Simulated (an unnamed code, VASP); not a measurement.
# Si in VASP and in the unnamed code

Contents of POSCAR:

```
Si
1.0
    2.7691764586      0.0000000000      0.0000000000
   -1.3845882293      2.3981771607      0.0000000000
    0.0000000000      0.0000000000      9.0441303138
Si
4
Direct
    0.0000000000      0.0000000000      0.0000000000
    0.0000000000      0.0000000000      0.5000000000
    0.3333333333      0.6666666667      0.2500000000
    0.6666666667      0.3333333333      0.7500000000
```

File INCAR.step1:

```
PREC     = Accurate       # precision mode
ENCUT    = 600            # plane-wave cutoff, eV
ISMEAR   = -1             # smearing method
SIGMA    = 0.1            # smearing width, eV
LREAL    = F              # projectors in reciprocal space
LASPH    = T              # aspherical terms in the spheres
NELM     = 60             # most SCF steps
GGA      = PE             # functional
ALGO     = Normal         # electronic algorithm
EDIFF    = 1E-4           # SCF threshold, eV
LWAVE    = T              # write WAVECAR
LCHARG   = F              # write CHGCAR
```

Contents of INCAR.step2:

```
PREC     = Accurate       # precision mode
ENCUT    = 600            # plane-wave cutoff, eV
EDIFF    = 1E-6           # SCF threshold, eV
ISMEAR   = -1             # smearing method
SIGMA    = 0.1            # smearing width, eV
LREAL    = F              # projectors in reciprocal space
LASPH    = T              # aspherical terms in the spheres
NELM     = 60             # most SCF steps
ALGO     = Normal         # electronic algorithm
ISIF     = 3              # what is computed and relaxed
LWAVE    = F              # write WAVECAR
LCHARG   = F              # write CHGCAR
METAGGA  = R2SCAN         # meta-GGA
LMIXTAU  = T            
IBRION   = 2              # ionic algorithm
NSW      = 80             # ionic steps
EDIFFG   = -0.01          # ionic threshold
ISTART   = 1
```

File KPOINTS:

```
Automatic mesh
0
Gamma
  13 13 4
```

Input for the unnamed code:

```yaml
crystal:
  lattice:
    - [2.7691764586, 0.0, 0.0]
    - [-1.3845882293, 2.3981771607, 0.0]
    - [0.0, 0.0, 9.0441303138]
  atoms:
    - { symbol: Si, position: [0.0, 0.0, 0.0] }
    - { symbol: Si, position: [0.0, 0.0, 0.5] }
    - { symbol: Si, position: [0.3333333333, 0.6666666667, 0.25] }
    - { symbol: Si, position: [0.6666666667, 0.3333333333, 0.75] }
hamiltonian:
  xc: r2scan
  pseudopotentials:
    kind: paw
    paw:
      Si: "pseudopotentials/Si.paw"
basis:
  ecutwfc: 500
  fft_grid_basis: typed
kpoints:
  mp_grid: { grid: [13, 13, 4], shift: [0, 0, 0] }
magnetization:
  spin_polarized: false
scf:
  occupations: { method: fermi_dirac, width: 0.1 }
relax:
  max_steps: 60
  f_tol: 0.01
  cell: {}
output:
  write_density: true
  write_potential: true
  elf: true
  volumetric_format: npy
```

Alike in both runs: task relaxation of cell and atoms; functional r2SCAN; k mesh 13 × 13 × 4; occupations fermi-dirac, width 0.1 eV; no spin polarisation.

```csv
,VASP,unnamed code
version,VASP 6.6.1,unnamed code
potentials or method,"VASP PAW PBE potentials, release 64 (Si), cutoff 600 eV","plane waves (500 eV) with PAW, scalar-relativistic"
valence electrons in the cell,16,16
```

The unnamed code gave:

* relaxed volume (Å³/atom): 13.77
* relaxed cell length with the largest relative difference (Å): 8.887

What did VASP give for the same quantities?

Relaxed volume (Å³/atom): 13.77; relaxed cell length with the largest relative difference (Å): 8.886.

VASP's potentials were made for PBE, not for r2SCAN.

Noted on VASP's run: too few bands were computed for a metal, which may touch its energy and stress.

Run times:

- unnamed code: 50 s of wall time on 1 thread of an Intel Xeon Platinum 8259CL (Skylake/Cascade Lake), started by `dft run input.yaml --threads 1 --pin off --max-ram 3584MiB --backend cpu --events-out ev --progress --plain --runs-dir out`.

Each time is that of a single run on a host shared with other jobs, which can slow it. The unnamed code's time covers its whole relaxation, of 5 steps. The unnamed code was a development build. These times show the scale of the cost.

A second look at the settings:

The output of the VASP run above holds a warning:

```
Your highest band is occupied at some k-points! Unless you are
performing a calculation for an insulator or semiconductor, without
unoccupied bands, you have included TOO FEW BANDS!! Please increase
the parameter NBANDS in file INCAR to ensure that the highest band
is unoccupied at all k-points. It is always recommended to include
a few unoccupied bands to accelerate the convergence of
molecular-dynamics runs (even for insulators or semiconductors),
since the presence of unoccupied bands improves wavefunction
prediction and helps to suppress 'band-crossings'.
```

With 12 bands the highest one wasn't always empty. A run without an empty band can't tell whether further states should be occupied, and if they should, its results are off.

The run was repeated with this line in the INCAR, all else as before:

```
NBANDS = 18
```

The warning no longer appears.

|  | first run | second run |
| --- | --- | --- |
| relaxed volume per atom (Å³) | 13.77 | 13.77 |
| relaxed length of the third cell vector (Å) | 8.886 | 8.885 |

Here the values hardly move, which could only be known by checking.

Both runs used VASP 6.6.1, the later one in a build with local bug fixes.
